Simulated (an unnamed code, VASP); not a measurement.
# Cross-check of TiSe2 between VASP and the unnamed code

One calculation is typed for both programs; each brings its own data sets. How far apart do they land? The cell is taken from a series of runs on this material, whose earlier steps may have relaxed, scaled, displaced or heated it; both programs get it as it stands.

Program: the unnamed code. Level of theory: plane waves, with VASP 6.6.1 beside it; PBEsol. Results are calculated unless marked as measured.

## 1. The starting structure

The cell holds 3 atoms: 1 Ti and 2 Se. Cell: a = 3.466 Å, b = 3.571 Å, c = 29.927 Å, α = 90.0°, β = 90.0°, γ = 119.0°. Vacuum lies along c.

Structure file:

```cif
data_structure
_symmetry_space_group_name_H-M 'P 1'
_symmetry_Int_Tables_number 1
_cell_length_a 3.4660
_cell_length_b 3.5705
_cell_length_c 29.9272
_cell_angle_alpha 90.000
_cell_angle_beta 90.000
_cell_angle_gamma 119.037
_cell_volume 323.81
loop_
_atom_site_label
_atom_site_type_symbol
_atom_site_fract_x
_atom_site_fract_y
_atom_site_fract_z
_atom_site_occupancy
Ti1 Ti 0.00000 0.00000 0.33414 1
Se2 Se 0.33066 0.66133 0.38495 1
Se3 Se 0.66934 0.33867 0.28334 1
```

## 2. VASP: zone-centre phonons, PBEsol

Second derivatives magnify differences that forces hide, and they need a tight electronic threshold.

Lines of VASP's logs that name or quote its potential files are left out.

Input file INCAR:

```
SYSTEM = TiSe2
PREC = Accurate
ENCUT = 500
EDIFF = 1E-08
NELM = 120
ISMEAR = 1
SIGMA = 0.2
LREAL = .FALSE.
ALGO = Normal
GGA = PS
NBANDS = 18
LASPH = .TRUE.
LORBIT = 11
LWAVE = .FALSE.
LCHARG = .FALSE.
ISIF = 2
LDIPOL = .TRUE.
IDIPOL = 3
DIPOL = 0.5 0.5 0.334
LVHAR = .TRUE.
IBRION = 8
GGA_COMPAT = .FALSE.
NELMDL = -8
KPAR = 2
```

Input file POSCAR:

```
TiSe2
1.0
    3.4660201140      0.0000000000      0.0000000000
   -1.7330100570      3.1217279275      0.0000000000
    0.0000000000      0.0000000000     29.9272000000
Ti Se
1 2
Direct
    0.0000000000      0.0000000000      0.3341441899
    0.3306640663      0.6613281325      0.3849524046
    0.6693359337      0.3386718675      0.2833359752
```

Input file KPOINTS:

```
Automatic mesh
0
Gamma
15 15 1
0 0 0
```

PAW data sets: Ti_sv and Se (PBE family, release 64).

Started as:

```sh
$ mpirun -np 2 vasp_std
```

Numbers of over 12 decimals in the logs are rounded to 6 here.

What it wrote:

```text
[banner, memory and clock lines left out]
running    2 mpi-ranks, on    1 nodes
 distrk:  each k-point on    1 cores,    2 groups
 distr:  one band on    1 cores,    1 groups

 POSCAR found type information on POSCAR TiSe
 POSCAR found :  2 types and       3 ions
|                                                                             |
|               ----> ADVICE to this user running VASP <----                  |
|                                                                             |
|     You enforced a specific xc type in the INCAR file but a different       |
|     [... a line on the potential file left out ...]
|     I HOPE YOU KNOW WHAT YOU ARE DOING!                                     |
|                                                                             |

 LDA part: xc-table for (Slater+PW92), standard interpolation
 POSCAR, INCAR and KPOINTS ok, starting setup
 FFT: planning ... GRIDC
 FFT: planning ... GRID_SOFT
 FFT: planning ... GRID
 WAVECAR not read
 entering main loop
       N       E                     dE             d eps       ncg     rms          rms(c)
DAV:   1     0.166750093721E+03    0.16675E+03   -0.10272E+04  2816   0.959E+02
DAV:   2     0.224783989163E+01   -0.16450E+03   -0.16126E+03  3074   0.234E+02
DAV:   3    -0.214184021650E+02   -0.23666E+02   -0.23518E+02  4062   0.824E+01
DAV:   4    -0.224765944997E+02   -0.10582E+01   -0.10558E+01  3226   0.168E+01
DAV:   5    -0.225647050238E+02   -0.88111E-01   -0.88084E-01  3572   0.367E+00
DAV:   6    -0.225655444222E+02   -0.83940E-03   -0.83936E-03  3362   0.459E-01
DAV:   7    -0.225655711288E+02   -0.26707E-04   -0.26706E-04  3500   0.677E-02
DAV:   8    -0.225655713457E+02   -0.21690E-06   -0.21657E-06  3382   0.725E-03    0.126E+01
DAV:   9    -0.208114119870E+02    0.17542E+01   -0.31626E+01  2732   0.441E+01    0.112E+01
DAV:  10    -0.199327400387E+02    0.87867E+00   -0.26626E+01  3084   0.358E+01    0.575E+00
DAV:  11    -0.193683024172E+02    0.56444E+00   -0.38100E+00  2516   0.157E+01    0.155E+00
DAV:  12    -0.193526890187E+02    0.15613E-01   -0.13783E-01  2630   0.299E+00    0.860E-01
DAV:  13    -0.193451736053E+02    0.75154E-02   -0.28846E-02  2922   0.120E+00    0.319E-01
DAV:  14    -0.193439863774E+02    0.11872E-02   -0.24938E-03  3052   0.408E-01    0.108E-01
[...]
DAV:  25    -0.193445258973E+02   -0.15407E-05   -0.26939E-08  2684   0.111E-03    0.643E-04
DAV:  26    -0.193445299784E+02   -0.40811E-05   -0.14741E-07  2542   0.973E-04    0.325E-04
DAV:  27    -0.193445310518E+02   -0.10734E-05   -0.18064E-08  2556   0.709E-04    0.119E-04
DAV:  28    -0.193445316150E+02   -0.56317E-06   -0.63975E-09  2252   0.380E-04    0.170E-04
DAV:  29    -0.193445317048E+02   -0.89813E-07    0.45625E-10  1886   0.170E-04    0.103E-04
DAV:  30    -0.193445317552E+02   -0.50340E-07   -0.67784E-11  1668   0.220E-04    0.217E-05
DAV:  31    -0.193445317699E+02   -0.14788E-07    0.92871E-10  1596   0.722E-05    0.223E-05
DAV:  32    -0.193445317719E+02   -0.19841E-08    0.10294E-09  1472   0.335E-05
   1 F= -.19344532E+02 E0= -.19345181E+02  d E =0.194837E-02
 Linear response reoptimize wavefunctions to high precision
DAV:   1    -0.193445317742E+02   -0.22724E-08    0.10306E-09  1724   0.164E-05
DAV:   2    -0.193445317742E+02   -0.14552E-10    0.10443E-09  1528   0.720E-06
DAV:   3    -0.193445317742E+02    0.21828E-10    0.10474E-09  1472   0.390E-06
 Linear response DOF=           6
 Linear response progress:
  Degree of freedom:   1/  6
       N       E                     dE             d eps       ncg     rms          rms(c)
RMM:   1    -0.710770691206E+00   -0.71077E+00    0.13949E+01  2317   0.134E+02
RMM:   2    -0.682604224849E+00    0.28166E-01   -0.33475E-01  3990   0.465E+00    0.230E-01
RMM:   3    -0.679911177723E+00    0.26930E-02   -0.23123E-02  4582   0.101E+00    0.118E-01
RMM:   4    -0.679778317153E+00    0.13286E-03   -0.15073E-02  5381   0.494E-01    0.335E-02
[...]
RMM:  14    -0.753999702535E+00   -0.10714E-04   -0.83056E-06  5357   0.612E-03    0.292E-04
RMM:  15    -0.753996747886E+00    0.29546E-05   -0.86469E-06  5787   0.445E-03    0.171E-04
RMM:  16    -0.753991888180E+00    0.48597E-05   -0.74306E-06  5767   0.359E-03    0.118E-04
RMM:  17    -0.753990996314E+00    0.89187E-06   -0.47872E-06  5543   0.303E-03    0.117E-04
RMM:  18    -0.753985428656E+00    0.55677E-05   -0.40856E-06  5805   0.250E-03    0.445E-05
RMM:  19    -0.753984626842E+00    0.80181E-06   -0.54468E-06  6018   0.211E-03    0.350E-05
RMM:  20    -0.753983459839E+00    0.11670E-05   -0.40503E-06  5657   0.184E-03    0.200E-05
RMM:  21    -0.753983643938E+00   -0.18410E-06   -0.30443E-06  5745   0.162E-03    0.236E-05
RMM:  22    -0.753983574681E+00    0.69258E-07   -0.19045E-06  5902   0.144E-03    0.224E-05
RMM:  23    -0.753983598692E+00   -0.24012E-07   -0.15271E-06  6143   0.128E-03    0.496E-05
RMM:  24    -0.753983677326E+00   -0.78633E-07   -0.10829E-06  5624   0.116E-03    0.578E-05
RMM:  25    -0.753983754584E+00   -0.77258E-07   -0.26931E-06  6168   0.105E-03    0.723E-05
RMM:  26    -0.753983808504E+00   -0.53920E-07   -0.14201E-06  6105   0.960E-04    0.874E-05
RMM:  27    -0.753983811519E+00   -0.30146E-08   -0.16981E-06  5936   0.881E-04    0.102E-04
RMM:  28    -0.753983925740E+00   -0.11422E-06   -0.13807E-06  5244   0.820E-04    0.103E-04
RMM:  29    -0.753984032682E+00   -0.10694E-06   -0.46083E-07  5318   0.760E-04    0.102E-04
 first order change of Fermi-energy   0.24995E+00
 force on displaced ion       1 direction 3 :  -0.000   0.509 -30.705
 Linear response progress:
  Degree of freedom:   4/  6
       N       E                     dE             d eps       ncg     rms          rms(c)
RMM:   1    -0.804669846028E-01   -0.80467E-01   -0.10748E-02 10001   0.149E+00
RMM:   2    -0.752043955045E-01    0.52626E-02   -0.52154E-03  7921   0.388E-01    0.753E-02
RMM:   3    -0.755270058928E-01   -0.32261E-03   -0.12951E-03  9330   0.143E-01    0.439E-02
RMM:   4    -0.759440241823E-01   -0.41702E-03   -0.31653E-04  9281   0.824E-02    0.877E-03
RMM:   5    -0.759301685845E-01    0.13856E-04   -0.97238E-05  9775   0.391E-02    0.738E-03
RMM:   6    -0.759291764827E-01    0.99210E-06   -0.19026E-05  9521   0.196E-02    0.364E-03
RMM:   7    -0.759349523252E-01   -0.57758E-05   -0.38598E-06 10108   0.935E-03    0.197E-03
RMM:   8    -0.759393077030E-01   -0.43554E-05   -0.23093E-06 10158   0.487E-03    0.638E-04
RMM:   9    -0.759407150448E-01   -0.14073E-05    0.23970E-06 10718   0.246E-03    0.283E-04
RMM:  10    -0.759417226659E-01   -0.10076E-05   -0.20123E-07 10842   0.122E-03    0.936E-05
RMM:  11    -0.759418081312E-01   -0.85465E-07    0.13764E-06 10994   0.668E-04    0.328E-05
RMM:  12    -0.759416802600E-01    0.12787E-06   -0.52571E-07 11098   0.379E-04    0.289E-05
RMM:  13    -0.759417019697E-01   -0.21710E-07    0.61444E-08 10808   0.230E-04    0.169E-05
RMM:  14    -0.759416511374E-01    0.50832E-07   -0.27494E-07 10903   0.150E-04    0.976E-06
RMM:  15    -0.759416607658E-01   -0.96284E-08    0.47687E-08 11130   0.104E-04    0.657E-06
 first order change of Fermi-energy  -0.25040E-02
 force on displaced ion       2 direction 1 :  -3.315  -0.002  -0.002
 Linear response progress:
  Degree of freedom:   5/  6
       N       E                     dE             d eps       ncg     rms          rms(c)
RMM:   1    -0.819026142905E-01   -0.81903E-01   -0.95855E-03  5682   0.150E+00
RMM:   2    -0.764732133089E-01    0.54294E-02   -0.51999E-03  4529   0.391E-01    0.778E-02
RMM:   3    -0.768121319482E-01   -0.33892E-03   -0.12750E-03  5210   0.144E-01    0.456E-02
RMM:   4    -0.772110659657E-01   -0.39893E-03   -0.31789E-04  4940   0.930E-02    0.259E-02
RMM:   5    -0.772381288734E-01   -0.27063E-04   -0.97511E-05  5166   0.556E-02    0.835E-03
RMM:   6    -0.772196978459E-01    0.18431E-04   -0.26448E-05  5851   0.244E-02    0.318E-03
RMM:   7    -0.772245593838E-01   -0.48615E-05   -0.56336E-06  5954   0.104E-02    0.967E-04
RMM:   8    -0.772290789490E-01   -0.45196E-05   -0.74294E-07  6108   0.479E-03    0.551E-04
RMM:   9    -0.772308650585E-01   -0.17861E-05   -0.13629E-06  6070   0.242E-03    0.199E-04
RMM:  10    -0.772312908551E-01   -0.42580E-06    0.13956E-06  6182   0.130E-03    0.667E-05
RMM:  11    -0.772310633549E-01    0.22750E-06   -0.15384E-07  6121   0.704E-04    0.396E-05
RMM:  12    -0.772311394503E-01   -0.76095E-07   -0.16976E-07  6273   0.409E-04    0.175E-05
RMM:  13    -0.772310786699E-01    0.60780E-07   -0.61032E-08  6211   0.240E-04    0.111E-05
RMM:  14    -0.772310944418E-01   -0.15772E-07   -0.21853E-07  6208   0.153E-04    0.506E-06
RMM:  15    -0.772310975525E-01   -0.31108E-08    0.24247E-08  6230   0.102E-04    0.483E-06
 first order change of Fermi-energy   0.41466E-01
 force on displaced ion       2 direction 2 :  -0.000  -3.345   0.324
 Linear response progress:
  Degree of freedom:   6/  6
       N       E                     dE             d eps       ncg     rms          rms(c)
RMM:   1    -0.152844665216E+00   -0.15284E+00   -0.14804E-01  4986   0.252E+00
RMM:   2    -0.118777458962E+00    0.34067E-01   -0.21301E-02  4620   0.668E-01    0.205E-01
RMM:   3    -0.115182312123E+00    0.35951E-02   -0.11379E-02  4627   0.430E-01    0.159E-01
RMM:   4    -0.114313447823E+00    0.86886E-03   -0.14746E-03  4581   0.248E-01    0.637E-02
RMM:   5    -0.114356623676E+00   -0.43176E-04   -0.55309E-04  4739   0.147E-01    0.605E-02
RMM:   6    -0.114509888250E+00   -0.15326E-03   -0.24576E-04  4980   0.973E-02    0.152E-02
RMM:   7    -0.114636279695E+00   -0.12639E-03   -0.81998E-05  5950   0.469E-02    0.911E-03
RMM:   8    -0.114709411320E+00   -0.73132E-04   -0.18365E-05  5694   0.255E-02    0.315E-03
RMM:   9    -0.114741108646E+00   -0.31697E-04   -0.42870E-06  6014   0.121E-02    0.190E-03
RMM:  10    -0.114782349870E+00   -0.41241E-04   -0.68107E-06  5525   0.741E-03    0.782E-04
RMM:  11    -0.114788280482E+00   -0.59306E-05   -0.44495E-06  5826   0.388E-03    0.437E-04
RMM:  12    -0.114807479243E+00   -0.19199E-04   -0.29322E-06  5343   0.284E-03    0.444E-04
RMM:  13    -0.114809379262E+00   -0.19000E-05   -0.43106E-06  5552   0.192E-03    0.139E-04
RMM:  14    -0.114811016885E+00   -0.16376E-05   -0.15369E-06  5517   0.122E-03    0.120E-04
[...]
RMM:  44    -0.114806707733E+00   -0.31442E-09   -0.53428E-07  3259   0.558E-05    0.968E-07
RMM:  45    -0.114806707489E+00    0.24352E-09    0.42229E-07  3230   0.557E-05    0.490E-07
RMM:  46    -0.114806707713E+00   -0.22403E-09   -0.42435E-07  3187   0.555E-05    0.226E-07
RMM:  47    -0.114806707471E+00    0.24227E-09    0.43881E-07  3252   0.559E-05    0.197E-07
RMM:  48    -0.114806707494E+00   -0.22971E-10   -0.31930E-07  3239   0.560E-05    0.128E-07
RMM:  49    -0.114806707523E+00   -0.29261E-10    0.34679E-07  3262   0.562E-05    0.372E-07
RMM:  50    -0.114806707409E+00    0.11436E-09   -0.18237E-07  3196   0.557E-05    0.163E-07
RMM:  51    -0.114806707497E+00   -0.87807E-10    0.37815E-07  3191   0.559E-05    0.835E-08
 first order change of Fermi-energy  -0.72121E-02
 force on displaced ion       2 direction 3 :   0.000   0.394  -3.437
 Linear response finished
```

OUTCAR, selected parts (step 2):

```text
ion  position               nearest neighbor table
   1  0.000  0.000  0.334-   3 2.54   2 2.54   3 2.54   2 2.54   3 2.56   2 2.56
   2  0.331  0.661  0.385-   1 2.54   1 2.54   1 2.56
   3  0.669  0.339  0.283-   1 2.54   1 2.54   1 2.56

  LATTYP: Found a base centered orthorhombic cell.
 ALAT       =     3.4660201140
 B/A-ratio  =     1.8013328399
 C/A-ratio  =     8.6344565281

 Subroutine GETGRP returns: Found  4 space group operations
 (whereof  2 operations were pure point group operations)

The static configuration has the point symmetry C_1h.
 The point group associated with its full space group is C_2h.

 Found     64 irreducible k-points:

   k-points           NKPTS =     64   k-points in BZ     NKDIM =     64   number of bands    NBANDS=     18

   dimension x,y,z NGX =    28 NGY =   28 NGZ =  224
   dimension x,y,z NGXF=    56 NGYF=   56 NGZF=  448

   ENCUT  =  500.0 eV  36.75 Ry    6.06 a.u.   6.32  6.51 54.56*2*pi/ulx,y,z

   NELECT =      24.0000    total number of electrons

 k-points in reciprocal lattice and weights: Automatic mesh
   0.00000000  0.00000000  0.00000000       0.004
   0.06666667 -0.00000000  0.00000000       0.018
   0.13333333 -0.00000000  0.00000000       0.018
   0.20000000 -0.00000000  0.00000000       0.018
   0.26666667 -0.00000000  0.00000000       0.018
   0.33333333  0.00000000  0.00000000       0.018
   0.40000000 -0.00000000  0.00000000       0.018
   0.46666667 -0.00000000  0.00000000       0.018
   0.00000000  0.06666667  0.00000000       0.009
[...]
0.00000000  0.46666667  0.00000000       0.009
   0.06666667  0.46666667  0.00000000       0.009

 dipolmoment           0.000000      0.000000      0.000001 electrons x Angstroem

 average (electrostatic) potential at core
       1 -84.8183       2 -61.1066       3 -61.1066

  Total       -0.2624503     -1.5259414      0.0675416      0.0000000     -0.0048555      0.0000000
  in kB       -1.2985700     -7.5501613      0.3341870      0.0000000     -0.0240245      0.0000000
  external PRESSURE =      -2.8381814 kB  Pullay stress =       0.0000000 kB

  energy-cutoff  :      500.00
  volume of cell :      323.81
      direct lattice vectors                 reciprocal lattice vectors
     3.466020114  0.000000000  0.000000000     0.288515348  0.160167706  0.000000000
    -1.733010057  3.121727927  0.000000000     0.000000000  0.320335411  0.000000000
     0.000000000  0.000000000 29.927200000     0.000000000  0.000000000  0.033414419

 POSITION                                       TOTAL-FORCE (eV/Angst)
 -----------------------------------------------------------------------------------
      0.00000      0.00000     10.00000         0.000000      0.000000      0.000000
      0.00000      2.06449     11.52055         0.000000     -0.001518      0.026413
      1.73301      1.05724      8.47945         0.000000      0.001518     -0.026413
 -----------------------------------------------------------------------------------
    total drift:                               -0.000000     -0.000000      0.000096

 Eigenvectors and eigenvalues of the dynamical matrix
 ----------------------------------------------------

   1 f  =   12.770295 THz    80.238132 2PiTHz  425.971201 cm-1    52.813674 meV
             X         Y         Z           dx          dy          dz
      0.000000  0.000000 10.000000     0.000000    0.024066   -0.982134
      0.000000  2.064487 11.520548     0.000000   -0.009251    0.131650
      1.733010  1.057241  8.479452    -0.000000   -0.009251    0.131650

   2 f  =    5.705080 THz    35.846074 2PiTHz  190.300978 cm-1    23.594304 meV
             X         Y         Z           dx          dy          dz
      0.000000  0.000000 10.000000     0.000000   -0.000000   -0.000000
      0.000000  2.064487 11.520548     0.000000   -0.042268    0.705842
      1.733010  1.057241  8.479452    -0.000000    0.042268   -0.705842

   3 f  =    4.154525 THz    26.103649 2PiTHz  138.580031 cm-1    17.181726 meV
             X         Y         Z           dx          dy          dz
      0.000000  0.000000 10.000000    -0.000000   -0.000000   -0.000000
      0.000000  2.064487 11.520548     0.707107    0.000000   -0.000000
      1.733010  1.057241  8.479452    -0.707107    0.000000   -0.000000

   4 f  =    4.139749 THz    26.010807 2PiTHz  138.087147 cm-1    17.120616 meV
             X         Y         Z           dx          dy          dz
      0.000000  0.000000 10.000000    -0.000000    0.872431    0.037344
      0.000000  2.064487 11.520548     0.000000   -0.342749    0.035468
      1.733010  1.057241  8.479452    -0.000000   -0.342749    0.035468

   5 f  =    4.075534 THz    25.607338 2PiTHz  135.945193 cm-1    16.855048 meV
             X         Y         Z           dx          dy          dz
      0.000000  0.000000 10.000000     0.000000    0.000000    0.000000
      0.000000  2.064487 11.520548    -0.000000   -0.705842   -0.042268
      1.733010  1.057241  8.479452     0.000000    0.705842    0.042268

   6 f  =    3.783924 THz    23.775097 2PiTHz  126.218126 cm-1    15.649046 meV
             X         Y         Z           dx          dy          dz
      0.000000  0.000000 10.000000    -0.878648   -0.000000   -0.000000
      0.000000  2.064487 11.520548     0.337623   -0.000000   -0.000000
      1.733010  1.057241  8.479452     0.337623    0.000000    0.000000

   7 f/i=    0.015569 THz     0.097823 2PiTHz    0.519327 cm-1     0.064388 meV
             X         Y         Z           dx          dy          dz
      0.000000  0.000000 10.000000    -0.000000    0.485621    0.000415
      0.000000  2.064487 11.520548    -0.000000    0.618131    0.000595
      1.733010  1.057241  8.479452    -0.000000    0.618131    0.000595

   8 f/i=    0.021007 THz     0.131988 2PiTHz    0.700705 cm-1     0.086876 meV
             X         Y         Z           dx          dy          dz
      0.000000  0.000000 10.000000     0.477471    0.000000    0.000000
      0.000000  2.064487 11.520548     0.621298    0.000000    0.000000
      1.733010  1.057241  8.479452     0.621298    0.000000    0.000000

   9 f/i=    4.190948 THz    26.332503 2PiTHz  139.794979 cm-1    17.332361 meV
             X         Y         Z           dx          dy          dz
      0.000000  0.000000 10.000000    -0.000000    0.049581   -0.184442
      0.000000  2.064487 11.520548    -0.000000   -0.018746   -0.693837
      1.733010  1.057241  8.479452    -0.000000   -0.018746   -0.693837

 ELASTIC MODULI CONTR FROM IONIC RELAXATION (kBar)
 Direction    XX          YY          ZZ          XY          YZ          ZX
 --------------------------------------------------------------------------------
 XX         -93.8302    -70.4263   -147.8766     -0.0000     42.8354      0.0000
 YY         -70.4263    -84.9653   -143.4786     -0.0000    -27.6948      0.0000
 ZZ        -147.8766   -143.4786   -265.9261     -0.0000      6.9520      0.0000
 XY          -0.0000     -0.0000     -0.0000    -14.1778      0.0000     39.9120
 YZ          42.8354    -27.6948      6.9520      0.0000   -131.1110     -0.0000
 ZX           0.0000      0.0000      0.0000     39.9120     -0.0000   -112.3564
 --------------------------------------------------------------------------------

 vacuum level on the upper side and lower side of the slab         2.013         2.013
```

This run has no spin polarisation, so a moment on Ti, if there is one, isn't seen. Energies printed during the response cycles are not total energies of the cell. The PAW data sets were made with PBE, which is usual practice but a small mismatch for other functionals.

## A fault in the set-up: the dipole correction in a response run

The input of VASP's phonon run in step 2 combines linear response (IBRION = 8) with the dipole correction (LDIPOL). VASP doesn't warn of that, but in this version the combination can spoil the modes that move atoms along the normal. The modes show it: a free slab can be moved in any direction at no cost, so three of them must be zero, yet only two lie within 10 cm⁻¹ of zero.

The rerun leaves the dipole correction out. Changes to INCAR:

```diff
-LDIPOL = .TRUE.
-IDIPOL = 3
-DIPOL = 0.5 0.5 0.334
-LVHAR = .TRUE.
-KPAR = 2
+KPAR = 16
```

KPAR shares the k points among the ranks. The runs of the test:

| run | LDIPOL |
| --- | --- |
| first run | on |
| rerun | off |
| finite displacements | on |

The modes in cm⁻¹, with imaginary ones negative and each column sorted, so that a row need not be the same vibration throughout:

| no. | first run | rerun | finite displacements |
| --- | --- | --- | --- |
| 1 | -139.8 | -0.9 | -0.4 |
| 2 | -0.7 | -0.5 | -0.2 |
| 3 | -0.5 | 0.0 | 0.0 |
| 4 | 126.2 | 125.8 | 125.6 |
| 5 | 135.9 | 135.9 | 136.3 |
| 6 | 138.1 | 136.0 | 136.7 |
| 7 | 138.6 | 138.6 | 138.5 |
| 8 | 190.3 | 190.2 | 190.1 |
| 9 | 426.0 | 294.9 | 295.0 |

Finite displacements (IBRION = 6) are an independent check, and do work with the dipole correction. Row by row, the rerun and that check differ by at most 0.7 cm⁻¹. The first run was on 2 MPI ranks of Intel Xeon 6975P-C (Granite Rapids), shared host. The new runs used another build of VASP 6.6.1, on 16 MPI ranks of AMD EPYC (Zen 4) in a virtual machine, shared host.

Row by row, the first run and the rerun differ most at no. 1 (-139.8 against -0.9 cm⁻¹) and no. 9 (426.0 against 294.9 cm⁻¹). The new values replace the first ones. The other numbers above are still those of the first settings.

(Continued in part 2 of 2.)

[Lines on the potential files, build, host, timing and source positions are cut from VASP's logs without a mark.]

[Logs are printed without paths, hosts, clocks, repeated set-up lines and the standing remarks that a program may print on its own settings, such as how far it seeks lower states.]

[Hosts, paths, dates, database ids (printed as entryN), source tags and the programs' standing remarks are cut or masked in the printed files.]

[VASP runs that did not converge can be left out without a line of their own.]
